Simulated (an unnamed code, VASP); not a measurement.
# ZrSe2: VASP beside the unnamed code

Wanted: the spread between two codes on one cell, functional and k mesh.

Main program and level: unnamed code; plane waves, with VASP 6.6.1 beside it; G0W0 gap at PBE.

In doubt: GW ran without a cut-off Coulomb interaction for the vacuum, so the values of those runs are not to be relied on.

## Step 1: The structure

The cell holds 3 atoms: 1 Zr and 2 Se. Its edges and angles: a = 4.315 Å, b = 4.315 Å, c = 12.000 Å, α = 90.0°, β = 90.0°, γ = 120.0°. Vacuum lies along c.

Structure file:

```
Zr Se
1.0
     4.31540    0.00000    0.00000
    -2.15770    3.73725    0.00000
     0.00000    0.00000   12.00000
Zr Se
1 2
Direct
  0.00000 0.00000 0.50000
  0.33333 0.66667 0.60908
  0.66667 0.33333 0.39092
```

## Step 2: VASP: G0W0 gap, PBE

Quasiparticle shifts depend on high empty states and on the cores, so they are the hardest test of two PAW sets.

Lines of VASP's logs that name or quote its potential files are left out.

The run reads the wave functions of an earlier VASP run, which isn't shown here.

INCAR

```
SYSTEM = ZrSe2
PREC = Accurate
ENCUT = 370
ISMEAR = 0
SIGMA = 0.01
LREAL = .FALSE.
GGA = PE
NBANDS = 376
LASPH = .TRUE.
ALGO = EVGW0
NELMGW = 1
ENCUTGW = 90
NOMEGA = 48
PRECFOCK = Fast
NBANDSGW = 24
LWAVE = .FALSE.
LCHARG = .FALSE.
```

POSCAR

```
ZrSe2
1.0
    4.3153998800      0.0000000000      0.0000000000
   -2.1576999400      3.7372459236      0.0000000000
    0.0000000000      0.0000000000     12.0000000000
Zr Se
1 2
Direct
    0.0000000000      0.0000000000      0.5000000000
    0.3333333333      0.6666666667      0.6090785233
    0.6666666667      0.3333333333      0.3909214767
```

KPOINTS

```
Automatic mesh
0
Gamma
9 9 1
0 0 0
```

PAW data sets: Zr_sv_GW and Se_GW (PBE family, release 64).

Run with:

```sh
mpirun -np 8 vasp_std
```

Numbers of over 12 decimals in the logs are rounded to 6 here.

Output:

```text
[banner, memory and clock lines left out]
running    8 mpi-ranks, on    1 nodes
 distrk:  each k-point on    8 cores,    1 groups
 distr:  one band on    1 cores,    8 groups

 POSCAR found type information on POSCAR ZrSe
 POSCAR found :  2 types and       3 ions
|                                                                             |
|           W    W    AA    RRRRR   N    N  II  N    N   GGGG   !!!           |
|           W    W   A  A   R    R  NN   N  II  NN   N  G    G  !!!           |
|           W    W  A    A  R    R  N N  N  II  N N  N  G       !!!           |
|           W WW W  AAAAAA  RRRRR   N  N N  II  N  N N  G  GGG   !            |
|           WW  WW  A    A  R   R   N   NN  II  N   NN  G    G                |
|           W    W  A    A  R    R  N    N  II  N    N   GGGG   !!!           |
|                                                                             |
|     For optimal performance we recommend to set                             |
|       NCORE = 2 up to number-of-cores-per-socket                            |
|     NCORE specifies how many cores store one orbital (NPAR=cpu/NCORE).      |
|     This setting can greatly improve the performance of VASP for DFT.       |
|     The default, NCORE=1 might be grossly inefficient on modern             |
|     multi-core architectures or massively parallel machines. Do your [...]  |
|     Unfortunately you need to use the default for GW and RPA                |
|     calculations (for HF NCORE is supported but not extensively tested      |
|     yet).                                                                   |
|                                                                             |

|                                                                             |
|           W    W    AA    RRRRR   N    N  II  N    N   GGGG   !!!           |
|           W    W   A  A   R    R  NN   N  II  NN   N  G    G  !!!           |
|           W    W  A    A  R    R  N N  N  II  N N  N  G       !!!           |
|           W WW W  AAAAAA  RRRRR   N  N N  II  N  N N  G  GGG   !            |
|           WW  WW  A    A  R   R   N   NN  II  N   NN  G    G                |
|           W    W  A    A  R    R  N    N  II  N    N   GGGG   !!!           |
|                                                                             |
|     The default for ENCUTGWSOFT is different in this version of VASP.       |
|     please manually set ENCUTGWSOFT =90 in the INCAR file.                  |
|                                                                             |

 LDA part: xc-table for (Slater+PW92), standard interpolation
 found WAVECAR, reading the header
 POSCAR, INCAR and KPOINTS ok, starting setup
 FFT: planning ... GRIDC
 FFT: planning ... GRID_SOFT
 FFT: planning ... GRID
 reading WAVECAR
 the WAVECAR file was read successfully
 initial charge from wavefunction

 The Fermi energy was updated, please check that it is located mid-gap
 values below the HOMO (VB) or above the LUMO (CB) will cause erroneous energies
 E-fermi :  -1.4177

 calculate exact exchange contribution
 the WAVEDER file was read successfully
|                                                                             |
|           W    W    AA    RRRRR   N    N  II  N    N   GGGG   !!!           |
|           W    W   A  A   R    R  NN   N  II  NN   N  G    G  !!!           |
|           W    W  A    A  R    R  N N  N  II  N N  N  G       !!!           |
|           W WW W  AAAAAA  RRRRR   N  N N  II  N  N N  G  GGG   !            |
|           WW  WW  A    A  R   R   N   NN  II  N   NN  G    G                |
|           W    W  A    A  R    R  N    N  II  N    N   GGGG   !!!           |
|                                                                             |
|     Automatic setting of frequency mesh for GW failed. Frequency mesh       |
|     properly not suitable for determining QP energies. Consider             |
|     increasing number of kpoints.                                           |
|                                                                             |

energies w=
    0.000    0.000    0.732    0.000    1.461    0.000    2.184    0.000
    2.899    0.000    3.604    0.000    4.298    0.000    4.980    0.000
    5.649    0.000    6.306    0.000    6.951    0.000    7.586    0.000
    8.212    0.000    8.830    0.000    9.442    0.000   10.051    0.000
   10.657    0.000   11.265    0.000   11.876    0.000   12.492    0.000
   13.118    0.000   13.755    0.000   14.409    0.000   15.082    0.000
   15.779    0.000   16.504    0.000   17.265    0.000   18.067    0.000
   18.919    0.000   19.829    0.000   20.809    0.000   21.873    0.000
   23.037    0.000   24.322    0.000   25.755    0.000   27.370    0.000
   29.209    0.000   31.333    0.000   33.819    0.000   36.777    0.000
   40.364    0.000   44.812    0.000   50.476    0.000   57.936    0.000
   68.199    0.000   83.185    0.000  107.070    0.000  150.953    0.000
 responsefunction array rank=     384
 LDA part: xc-table for (Slater+PW92), standard interpolation

 allocating   6 responsefunctions rank=   384
 shmem allocating  48 responsefunctions rank=   384
 response function shared by NCSHMEM nodes    1
 Doing            6  frequencies on each core in blocks of           48
NQ=   1    0.0000    0.0000    0.0000,
|.........|.........|.........|.........|.........|.........|.........|.........
 performed        924000 updates of chi_q(r,r)
 total number of BLAS operations       1028.66 Gflops
NQ=   2    0.1111   -0.0000    0.0000,
|.........|.........|.........|.........|.........|.........|.........|.........
 performed       2768000 updates of chi_q(r,r)
 total number of BLAS operations       3159.58 Gflops
NQ=   3    0.2222    0.0000    0.0000,
|.........|.........|.........|.........|.........|.........|.........|.........
 performed       4612000 updates of chi_q(r,r)
 total number of BLAS operations       5179.83 Gflops
NQ=   4    0.3333    0.0000    0.0000,
|.........|.........|.........|.........|.........|.........|.........|.........
 performed       6456000 updates of chi_q(r,r)
 total number of BLAS operations       7355.86 Gflops
NQ=   5    0.4444    0.0000    0.0000,
|.........|.........|.........|.........|.........|.........|.........|.........
 performed       8300000 updates of chi_q(r,r)
 total number of BLAS operations       9486.79 Gflops
NQ=   6    0.1111    0.1111    0.0000,
|.........|.........|.........|.........|.........|.........|.........|.........
 performed      10144000 updates of chi_q(r,r)
 total number of BLAS operations      11628.95 Gflops
NQ=   7    0.2222    0.1111    0.0000,
|.........|.........|.........|.........|.........|.........|.........|.........
 performed      12313000 updates of chi_q(r,r)
 total number of BLAS operations      14069.64 Gflops
NQ=   8    0.3333    0.1111    0.0000,
|.........|.........|.........|.........|.........|.........|.........|.........
 performed      14482000 updates of chi_q(r,r)
 total number of BLAS operations      16432.85 Gflops
NQ=   9    0.4444    0.1111    0.0000,
|.........|.........|.........|.........|.........|.........|.........|.........
 performed      16326000 updates of chi_q(r,r)
 total number of BLAS operations      18519.15 Gflops
NQ=  10    0.2222    0.2222    0.0000,
|.........|.........|.........|.........|.........|.........|.........|.........
 performed      18170000 updates of chi_q(r,r)
 total number of BLAS operations      20594.37 Gflops
NQ=  11    0.3333    0.2222    0.0000,
|.........|.........|.........|.........|.........|.........|.........|.........
 performed      20339000 updates of chi_q(r,r)
 total number of BLAS operations      23009.10 Gflops
NQ=  12    0.3333    0.3333    0.0000,
|.........|.........|.........|.........|.........|.........|.........|.........
 performed      21461000 updates of chi_q(r,r)
 total number of BLAS operations      24212.26 Gflops
 resolving degeneracies of screened two electron integrals

 calculate QP shifts <psi_nk| G(iteration)W_0 |psi_nk>: iteration 1
 entering main loop
```

Parts of OUTCAR (step 2):

```text
ion  position               nearest neighbor table
   1  0.000  0.000  0.500-
   2  0.333  0.667  0.609-
   3  0.667  0.333  0.391-

  LATTYP: Found a hexagonal cell.
 ALAT       =     4.3153998800
 C/A-ratio  =     2.7807388269

 Subroutine GETGRP returns: Found 12 space group operations
 (whereof 12 operations were pure point group operations)

The static configuration has the point symmetry D_3d.

 Found     12 irreducible k-points:

   k-points           NKPTS =     12   k-points in BZ     NKDIM =     81   number of bands    NBANDS=    376

   dimension x,y,z NGX =    28 NGY =   28 NGZ =   80
   dimension x,y,z NGXF=    56 NGYF=   56 NGZF=  160

   ENCUT  =  370.0 eV  27.19 Ry    5.21 a.u.   6.77  6.77 18.82*2*pi/ulx,y,z

   NELECT =      24.0000    total number of electrons

  energy-cutoff  :      370.00
  volume of cell :      193.53
      direct lattice vectors                 reciprocal lattice vectors
     4.315399880  0.000000000  0.000000000     0.231728236  0.133788359  0.000000000
    -2.157699940  3.737245924  0.000000000     0.000000000  0.267576718  0.000000000
     0.000000000  0.000000000 12.000000000     0.000000000  0.000000000  0.083333333

 k-points in reciprocal lattice and weights: Automatic mesh
   0.00000000  0.00000000  0.00000000       0.012
   0.11111111 -0.00000000  0.00000000       0.074
   0.22222222  0.00000000  0.00000000       0.074
   0.33333333  0.00000000  0.00000000       0.074
   0.44444444  0.00000000  0.00000000       0.074
   0.11111111  0.11111111  0.00000000       0.074
   0.22222222  0.11111111  0.00000000       0.148
   0.33333333  0.11111111  0.00000000       0.148
   0.44444444  0.11111111  0.00000000       0.074
   0.22222222  0.22222222  0.00000000       0.074
   0.33333333  0.22222222  0.00000000       0.148
   0.33333333  0.33333333  0.00000000       0.025

 E-fermi :  -1.4177

 QP shifts <psi_nk| G(iteration)W_0 |psi_nk>: iteration 1
 for sc-GW calculations column KS-energies equals QP-energies in previous step
 and V_xc(KS)=  KS-energies - (<T + V_ion + V_H > + <T+V_H+V_ion>^1  + <V_x>^1)
 k-point   1 :       0.0000    0.0000    0.0000
  band No.  KS-energies  QP-energies   sigma(KS)   V_xc(KS)     V^pw_x(r,r')   Z            occupation Imag(sigma)
    ...
      9      -4.7396      -5.4761     -12.0871     -11.0701     -14.3667       0.7242       2.0000       0.6354
     10      -2.2309      -2.9101     -11.6655     -10.7367     -13.0466       0.7313       2.0000       0.3222
     11      -2.2179      -2.8209     -12.9285     -12.1107     -14.0587       0.7374       2.0000       0.2417
     12      -2.2179      -2.8209     -12.9285     -12.1107     -14.0587       0.7374       2.0000       0.2417
     13      -0.9253      -0.2007     -12.2950     -13.3074      -7.9819       0.7157       0.0000      -0.3716
     14      -0.9253      -0.2007     -12.2950     -13.3074      -7.9819       0.7157       0.0000      -0.3716
     15      -0.0190       0.6612     -11.4568     -12.4125      -6.7763       0.7117       0.0000      -0.4887
     16       2.4735       2.8217      -5.7636      -6.1936      -2.8132       0.8097       0.0000      -0.3404
    ...

 k-point   2 :       0.1111   -0.0000    0.0000
  band No.  KS-energies  QP-energies   sigma(KS)   V_xc(KS)     V^pw_x(r,r')   Z            occupation Imag(sigma)
    ...
      9      -4.6792      -5.4101     -12.1313     -11.1238     -14.3803       0.7254       2.0000       0.6203
     10      -2.7761      -3.3814     -12.5743     -11.7485     -13.6836       0.7330       2.0000       0.2768
     11      -2.4729      -3.0416     -12.8744     -12.1022     -13.8666       0.7364       2.0000       0.2440
     12      -2.0951      -2.7345     -11.9753     -11.1007     -13.2567       0.7310       2.0000       0.2987
     13      -0.7601      -0.0715     -12.1176     -13.0792      -7.9037       0.7162       0.0000      -0.3759
     14      -0.6553       0.0414     -12.4029     -13.3788      -8.1226       0.7139       0.0000      -0.3891
     15       0.1599       0.8644     -12.0021     -12.9969      -7.2732       0.7082       0.0000      -0.5182
     16       1.9206       2.6569     -11.5614     -12.5541      -7.6717       0.7418       0.0000      -0.4306
    ...

 k-point   3 :       0.2222    0.0000    0.0000
  band No.  KS-energies  QP-energies   sigma(KS)   V_xc(KS)     V^pw_x(r,r')   Z            occupation Imag(sigma)
    ...
      9      -4.5015      -5.1110     -13.1935     -12.3421     -15.2406       0.7159       2.0000       0.4838
     10      -3.4881      -4.1597     -12.2463     -11.3219     -13.7419       0.7266       2.0000       0.3761
     11      -2.8946      -3.4865     -12.8132     -12.0032     -13.9647       0.7307       2.0000       0.2826
     12      -1.9498      -2.5417     -12.4024     -11.5920     -13.5535       0.7304       2.0000       0.2727
     13      -0.6504       0.0148     -11.8250     -12.7519      -7.6887       0.7177       0.0000      -0.3786
     14      -0.2679       0.4630     -12.6016     -13.6318      -7.9489       0.7094       0.0000      -0.4558
     15       0.2714       1.0304     -12.5887     -13.6686      -7.6512       0.7028       0.0000      -0.5549
     16       1.3544       2.0915     -11.4528     -12.4482      -7.6228       0.7404       0.0000      -0.3816
    ...

 k-point   4 :       0.3333    0.0000    0.0000
  band No.  KS-energies  QP-energies   sigma(KS)   V_xc(KS)     V^pw_x(r,r')   Z            occupation Imag(sigma)
    ...
      9      -4.2717      -4.8769     -13.2208     -12.3756     -15.2088       0.7160       2.0000       0.4613
     10      -3.5331      -4.2008     -12.2095     -11.2851     -13.8675       0.7224       2.0000       0.4214
     11      -3.2303      -3.8837     -12.7521     -11.8567     -14.1858       0.7297       2.0000       0.3235
     12      -2.1741      -2.7802     -12.4405     -11.6080     -13.6712       0.7281       2.0000       0.2916
     13      -0.6327       0.0439     -11.7816     -12.7246      -7.6387       0.7175       0.0000      -0.3838
     14      -0.1406       0.6493     -12.7978     -13.9189      -7.7871       0.7046       0.0000      -0.4906
     15       0.0311       0.8198     -12.7445     -13.8671      -7.7586       0.7025       0.0000      -0.5213
     16       1.4875       2.2938     -12.1157     -13.2170      -8.0910       0.7320       0.0000      -0.4157
    ...

[... 4 further parts left out ...]
```

## Rerun on a finer frequency grid

One thing was left open. The log of VASP's run of step 2 says:

```text
 -----------------------------------------------------------------------------
|                                                                             |
|           W    W    AA    RRRRR   N    N  II  N    N   GGGG   !!!           |
|           W    W   A  A   R    R  NN   N  II  NN   N  G    G  !!!           |
|           W    W  A    A  R    R  N N  N  II  N N  N  G       !!!           |
|           W WW W  AAAAAA  RRRRR   N  N N  II  N  N N  G  GGG   !            |
|           WW  WW  A    A  R   R   N   NN  II  N   NN  G    G                |
|           W    W  A    A  R    R  N    N  II  N    N   GGGG   !!!           |
|                                                                             |
|     Automatic setting of frequency mesh for GW failed. Frequency mesh       |
|     properly not suitable for determining QP energies. Consider             |
|     increasing number of kpoints.                                           |
|                                                                             |
 -----------------------------------------------------------------------------
```

The input set NOMEGA = 48 and nothing else about the grid, which reaches 151 eV with a spacing of 0.61 eV near 10 eV. Its first step, 0.73 eV, is too large beside a starting gap of 0.98 eV. The warning suggests more k points, but the grid itself can be refined on the same mesh. A coarse grid also brings a wide broadening, because the default CSHIFT goes as OMEGAMAX/NOMEGA, and that shifts the quasiparticle levels.

The rerun takes more frequencies, sets the end of the grid's dense part (OMEGAMAX), and fixes CSHIFT so that grid and broadening can be tested one at a time. After a fresh ground state and empty bands, the GW step runs with these changes:

```diff
-NOMEGA = 48
+NOMEGA = 384
+MAXMEM = 1400
+OMEGAMAX = 30
+CSHIFT = 0.2
```

MAXMEM only caps each rank's memory. Started by `mpirun -np 8 vasp_std`, it gives these band edges in OUTCAR:

```text
 k-point   6 :       0.1111    0.1111    0.0000
  band No.  KS-energies  QP-energies   sigma(KS)   V_xc(KS)     V^pw_x(r,r')   Z            occupation Imag(sigma)
    ...
     12      -1.9102      -2.3993     -12.2048     -11.5020     -13.6089       0.6960       2.0000       0.0463
    ...
 k-point   1 :       0.0000    0.0000    0.0000
  band No.  KS-energies  QP-energies   sigma(KS)   V_xc(KS)     V^pw_x(r,r')   Z            occupation Imag(sigma)
    ...
     13      -0.9253      -0.3605     -12.4838     -13.3077      -7.9819       0.6856       0.0000      -0.0843
```

One finer run alone wouldn't show convergence, so it is part of a series:

| run | NOMEGA | OMEGAMAX (eV) | CSHIFT (eV) | spacing near 10 eV (eV) | grid warning | gap (eV) |
| --- | --- | --- | --- | --- | --- | --- |
| first run | 48 | default | default | 0.61 | yes | 2.326 |
| the same again | 48 | default | default | 0.61 | yes | 2.326 |
| test | 192 | 30 | 0.4 | 0.29 | no | 2.074 |
| test | 192 | 30 | 0.2 | 0.29 | no | 2.032 |
| rerun | 384 | 30 | 0.2 | 0.14 | no | 2.039 |
| test | 384 | 30 | 0.1 | 0.14 | no | 2.032 |

Doubling the grid from 192 to 384 points moves the gap by 7 meV, and the warning is gone. Halving the broadening from 0.4 to 0.2 eV moves it by 42 meV, and halving it again by 7 meV. That leaves about 0.03 eV of doubt from the frequency integration. The first run was on 8 MPI ranks of Intel Xeon 6975P-C (Granite Rapids), shared host. The new runs used another build of VASP 6.6.1, on 8 MPI ranks of AMD EPYC (Zen 3) in a virtual machine, shared host.

The quasiparticle gap on this mesh is 2.04 eV, not 2.33 eV: the first grid put it 0.29 eV (14 %) too high. The smallest direct gap goes from 2.56 to 2.26 eV. Any other number that rests on VASP's first quasiparticle levels is still that of the coarse grid. The reruns keep the bands, response cutoff and k mesh of the first, so they say nothing about convergence in those.

[end of part 1 of 2]

[Lines on the potential files, build, host, timing and source positions are cut from VASP's logs without a mark.]

[Logs are printed without paths, hosts, clocks, repeated set-up lines and the standing remarks that a program may print on its own settings, such as how far it seeks lower states.]

[Hosts, paths, dates, database ids (printed as entryN), source tags and the programs' standing remarks are cut or masked in the printed files.]
